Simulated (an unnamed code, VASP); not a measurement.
# TiTe2 in two plane-wave programs, part 3 of 3

One calculation is typed for both programs; each brings its own data sets. How far apart do they land? The cell is taken from a series of runs on this material, whose earlier steps may have relaxed, scaled, displaced or heated it; both programs get it as it stands.

VASP 6.6.1 and the unnamed code.

So far: Starting point; the unnamed code: zone-centre phonons, PBE, pair 1; VASP: zone-centre phonons, PBE, pair 1; Side by side.

## (5) VASP: zone-centre phonons, PBE, pair 2

Level of this step: PBE, no spin polarisation; plane waves and PAW (Ti_sv, Te) (VASP).

Second derivatives magnify differences that forces hide, and they need a tight electronic threshold.

Contents of INCAR:

```
SYSTEM = TiTe2
PREC = Accurate
ENCUT = 500
EDIFF = 1E-08
NELM = 120
ISMEAR = 0
SIGMA = 0.01
LREAL = .FALSE.
ALGO = Normal
GGA = PE
NBANDS = 18
LASPH = .TRUE.
LORBIT = 11
LWAVE = .FALSE.
LCHARG = .FALSE.
ISIF = 2
LDIPOL = .TRUE.
IDIPOL = 3
DIPOL = 0.5 0.5 0.323
LVHAR = .TRUE.
IBRION = 8
GGA_COMPAT = .FALSE.
EFERMI = MIDGAP
NELMDL = -8
KPAR = 2
```

Contents of POSCAR:

```
TiTe2
1.0
    3.7853472720      0.0000000000      0.0000000000
   -1.8926736360      3.2782068997      0.0000000000
    0.0000000000      0.0000000000     31.0000000000
Ti Te
1 2
Direct
    0.3333333333      0.6666666667      0.3225806452
    0.6666666667      0.3333333333      0.3798600783
    0.6666666667      0.3333333333      0.2653012120
```

Contents of KPOINTS:

```
Automatic mesh
0
Gamma
12 12 1
0 0 0
```

PAW data sets: Ti_sv and Te (PBE family, release 64).

The run is started by

```bash
$ mpirun -np 2 vasp_std
```

Numbers of over 12 decimals in the logs are rounded to 6 here.

The log of the run:

```text
[... set-up lines as in an earlier step ...]
 entering main loop
       N       E                     dE             d eps       ncg     rms          rms(c)
DAV:   1     0.146634483654E+03    0.14663E+03   -0.98054E+03   836   0.929E+02
DAV:   2     0.715413061594E+00   -0.14592E+03   -0.14372E+03   958   0.217E+02
DAV:   3    -0.171832503846E+02   -0.17899E+02   -0.17819E+02  1274   0.710E+01
DAV:   4    -0.182338107402E+02   -0.10506E+01   -0.10465E+01   972   0.165E+01
[...]
DAV:  31    -0.158758464461E+02   -0.74084E-07   -0.48542E-11   528   0.184E-04    0.464E-05
DAV:  32    -0.158758464718E+02   -0.25730E-07    0.54608E-10   464   0.103E-04    0.213E-05
DAV:  33    -0.158758464785E+02   -0.66598E-08    0.88345E-10   398   0.459E-05
   1 F= -.15875846E+02 E0= -.15875846E+02  d E =-.115781E-76
 Linear response reoptimize wavefunctions to high precision
DAV:   1    -0.158758464852E+02   -0.67485E-08    0.89275E-10   532   0.281E-05
DAV:   2    -0.158758464853E+02   -0.50932E-10    0.91139E-10   398   0.109E-05
 Linear response DOF=           4
 Linear response progress:
[...]
RMM:  11    -0.420007270021E-01   -0.62042E-07   -0.23763E-07  7196   0.488E-04    0.605E-05
RMM:  12    -0.420007366260E-01   -0.96240E-08    0.27268E-07  7241   0.268E-04    0.241E-05
RMM:  13    -0.420007454586E-01   -0.88326E-08   -0.44767E-08  7258   0.145E-04    0.125E-05
 first order change of Fermi-energy  -0.48357E+00
 force on displaced ion       2 direction 1 :  -2.057   0.001   0.002
 Linear response progress:
  Degree of freedom:   4/  4
       N       E                     dE             d eps       ncg     rms          rms(c)
RMM:   1    -0.106864793263E+00   -0.10686E+00   -0.79593E-02  1476   0.212E+00
RMM:   2    -0.787588183036E-01    0.28106E-01   -0.16349E-02  1430   0.535E-01    0.262E-01
RMM:   3    -0.755856244246E-01    0.31732E-02   -0.15995E-02  1403   0.449E-01    0.205E-01
RMM:   4    -0.733519624827E-01    0.22337E-02   -0.20892E-03  1259   0.287E-01    0.857E-02
[...]
RMM:  26    -0.736315101731E-01   -0.23062E-07   -0.47111E-09  1313   0.246E-06    0.463E-07
RMM:  27    -0.736315257258E-01   -0.15553E-07   -0.28998E-09   987   0.161E-06    0.393E-07
RMM:  28    -0.736315303160E-01   -0.45901E-08   -0.25631E-09   886   0.137E-06    0.123E-07
 first order change of Fermi-energy   0.70568E+00
 force on displaced ion       2 direction 3 :  -0.000  -0.000  -3.595
 Linear response finished
```

From OUTCAR (step 5):

```text
  Total       -0.5605028     -0.5605028      0.0391452      0.0000000      0.0000000      0.0000000
  in kB       -2.3344501     -2.3344501      0.1630367      0.0000000      0.0000000      0.0000000
  external PRESSURE =      -1.5019545 kB  Pullay stress =       0.0000000 kB

 POSITION                                       TOTAL-FORCE (eV/Angst)
 -----------------------------------------------------------------------------------
     -0.00000      2.18547     10.00000         0.000000      0.000000      0.000000
      1.89267      1.09274     11.77566        -0.000000      0.000000      0.014979
      1.89267      1.09274      8.22434        -0.000000     -0.000000     -0.014979
 -----------------------------------------------------------------------------------
    total drift:                                0.000001     -0.000000     -0.000006

[... 2 further parts left out ...]
```

## (6) the unnamed code: zone-centre phonons, PBE, pair 2

The same cell, functional and mesh now go to the unnamed code, which takes its cutoff from its data sets.

The cell is taken from a series of runs on this material, whose earlier steps may have relaxed, scaled, displaced or heated it; both programs get it as it stands.

Contents of input.yaml:

```yaml
crystal:
  lattice:
    - [3.785347272, 0.0, 0.0]
    - [-1.892673636, 3.2782068997, 0.0]
    - [0.0, 0.0, 31.0]
  atoms:
    - { symbol: Ti, position: [0.3333333333, 0.6666666667, 0.3225806452] }
    - { symbol: Te, position: [0.6666666667, 0.3333333333, 0.3798600783] }
    - { symbol: Te, position: [0.6666666667, 0.3333333333, 0.265301212] }
  periodic: [true, true, false]
kpoints:
  mp_grid: { grid: [12, 12, 1] }
hamiltonian:
  xc: pbe
  pseudopotentials: { kind: paw, paw: { folder: soft_1 } }
scf:
  occupations: { method: fixed }
output:
  eigenvalues: true
phonons:
  method: dfpt
```

The run is started by

```bash
$ dft run input.yaml --threads 4 --pin off --max-ram 16384MiB --backend cpu --events-out ev --progress --plain --runs-dir out
```

The log of the run:

```text
[...]
Crystal: 3 atoms, lattice volume = 384.684 Å³
Basis set: ecut = 420 eV, 7555 PW (Γ), exchange–correlation on 54×54×432 points (8 copies of the dense FFT grid, shifted against one another)
Bands: 27, of which v1, the nominal top of the filled ones, is band 22 counted from 1 (21 counted from 0)
Symmetry: 12 space group operations
[...]
k-point 2: bands = [... 18 lower, -6.5081, -6.0347, -5.7758, -5.7314, -4.6157, -3.2269, -3.1813, -2.9537, ... 1 higher]
  k-point 42: bands = [... 18 lower, -7.8804, -7.3843, -7.2158, -5.8960, -4.7682, -3.6450, -3.4582, -3.0112, ... 1 higher]
[...]
ASR residual: 1.707e-4 → 0.000e0 eV/Å²; symmetrization residual: 4.050e-5 eV/Å²
[...]
ASR residual per site (eV/Å²): 1.71e-4 5.77e-5 5.38e-5
  Γ frequencies (cm⁻¹): 0.00 0.00 0.00 54.80 54.80 146.64 191.25 191.25 249.03
[...]
[key lines of the parts left out:]
SCF converged after 11 iterations
Free energy (F): -16461.540275 eV
Fermi energy:    -5.403527 eV
```

Wall time 93 s (4 threads of Arm Neoverse V1, shared host); peak memory 1.8 GiB.

## (7) Side by side

What differs besides the data sets and the points named for the pairs above, as far as they apply: fixed occupations in the unnamed code, narrow Gaussian smearing in VASP; the data sets hold 44 valence electrons in the unnamed code (on its PAW soft_1 files) and 24 in VASP. Total energies have different zeros and are not compared.

Compared:

| quantity | unnamed code | VASP | difference |
| --- | --- | --- | --- |
| frequency 9 of the sorted lists (cm⁻¹) | 249.0 | 376.7 | -127.7 |

That frequency is where the two lists differ most. Here are all the zone-centre modes by rising frequency (cm⁻¹; imaginary ones negative). Three are rigid translations and should lie at zero:

| program | modes |
| --- | --- |
| unnamed code | 0.0, 0.0, 0.0, 54.8, 54.8, 146.6, 191.2, 191.2, 249.0 |
| VASP | -98.7, -0.1, -0.1, 54.6, 54.6, 146.9, 191.6, 191.6, 376.7 |

Not compared: the zone-centre modes one by one (VASP has an acoustic mode far from zero). Where the cell holds vacuum, a pressure given here is an average over it and none of the material.

## (8) Results

| Property | Result |
| --- | --- |
| difference in frequency 9 of the sorted lists (zone-centre phonons, PBE, pair 1) | -127 cm⁻¹ |
| difference in frequency 9 of the sorted lists (zone-centre phonons, PBE, pair 2) | -128 cm⁻¹ |

**Reading.** The difference in frequency 9 of the sorted lists is -127 cm⁻¹ (zone-centre phonons, PBE, pair 1). The data sets hold unlike numbers of valence electrons (44 in the unnamed code and 24 in VASP), so part of the differences may come from the potentials. What causes the difference of the zone-centre phonons, PBE, pair 1 pair stays open here. What causes the difference of the zone-centre phonons, PBE, pair 2 pair stays open here. Such differences can come from data sets, numerical settings and the points named under the comparisons, not from the functional's error against experiment.

## Going back: the dipole correction in a response run

Step 3, named below, is in an earlier part.

The input of VASP's phonon run in step 3 combines linear response (IBRION = 8) with the dipole correction (LDIPOL). VASP doesn't warn of that, but in this version the combination can spoil the modes that move atoms along the normal. The modes show it: a free slab can be moved in any direction at no cost, so three of them must be zero, yet only two lie within 10 cm⁻¹ of zero.

The rerun leaves the dipole correction out. Changes to INCAR:

```diff
-LDIPOL = .TRUE.
-IDIPOL = 3
-DIPOL = 0.5 0.5 0.323
-LVHAR = .TRUE.
-KPAR = 2
+KPAR = 16
```

KPAR shares the k points among the ranks. The runs side by side:

| run | LDIPOL |
| --- | --- |
| first run | on |
| rerun | off |
| finite displacements | on |

The modes in cm⁻¹, with imaginary ones negative and each column sorted, so that a row need not be the same vibration throughout:

| no. | first run | rerun | finite displacements |
| --- | --- | --- | --- |
| 1 | -99.0 | -0.1 | -0.1 |
| 2 | -0.1 | 0.0 | -0.1 |
| 3 | 0.0 | 0.0 | 0.0 |
| 4 | 54.9 | 54.9 | 54.8 |
| 5 | 56.6 | 56.6 | 56.6 |
| 6 | 147.1 | 147.1 | 147.1 |
| 7 | 187.0 | 186.9 | 186.9 |
| 8 | 192.3 | 192.3 | 192.4 |
| 9 | 379.8 | 252.7 | 252.1 |

Finite displacements (IBRION = 6) are an independent check, and do work with the dipole correction. Row by row, the rerun and that check differ by at most 0.6 cm⁻¹. The first run was on 2 MPI ranks of AMD EPYC 7R43 (Zen 3), shared host. The new runs used another build of VASP 6.6.1, on 16 MPI ranks of AMD EPYC (Zen 3) in a virtual machine, shared host.

Other runs of this study shared this setting, and were rerun too (modes are numbered from the lowest):

| run | quantity | first | rerun |
| --- | --- | --- | --- |
| PBE phonon run, first cell vector 3.785 Å (step 5) | mode 1 (cm⁻¹) | -98.7 | -0.1 |
|  | mode 9 (cm⁻¹) | 376.7 | 249.6 |

Row by row, the first run and the rerun differ most at no. 1 (-99.0 against -0.1 cm⁻¹) and no. 9 (379.8 against 252.7 cm⁻¹). The new values replace the first ones. The other numbers above are still those of the first settings.

[Lines on the potential files, build, host, timing and source positions are cut from VASP's logs without a mark.]

[Logs are printed without paths, hosts, clocks, repeated set-up lines and the standing remarks that a program may print on its own settings, such as how far it seeks lower states.]

[Hosts, paths, dates, database ids (printed as entryN), source tags and the programs' standing remarks are cut or masked in the printed files.]

[VASP runs that did not converge can be left out without a line of their own.]
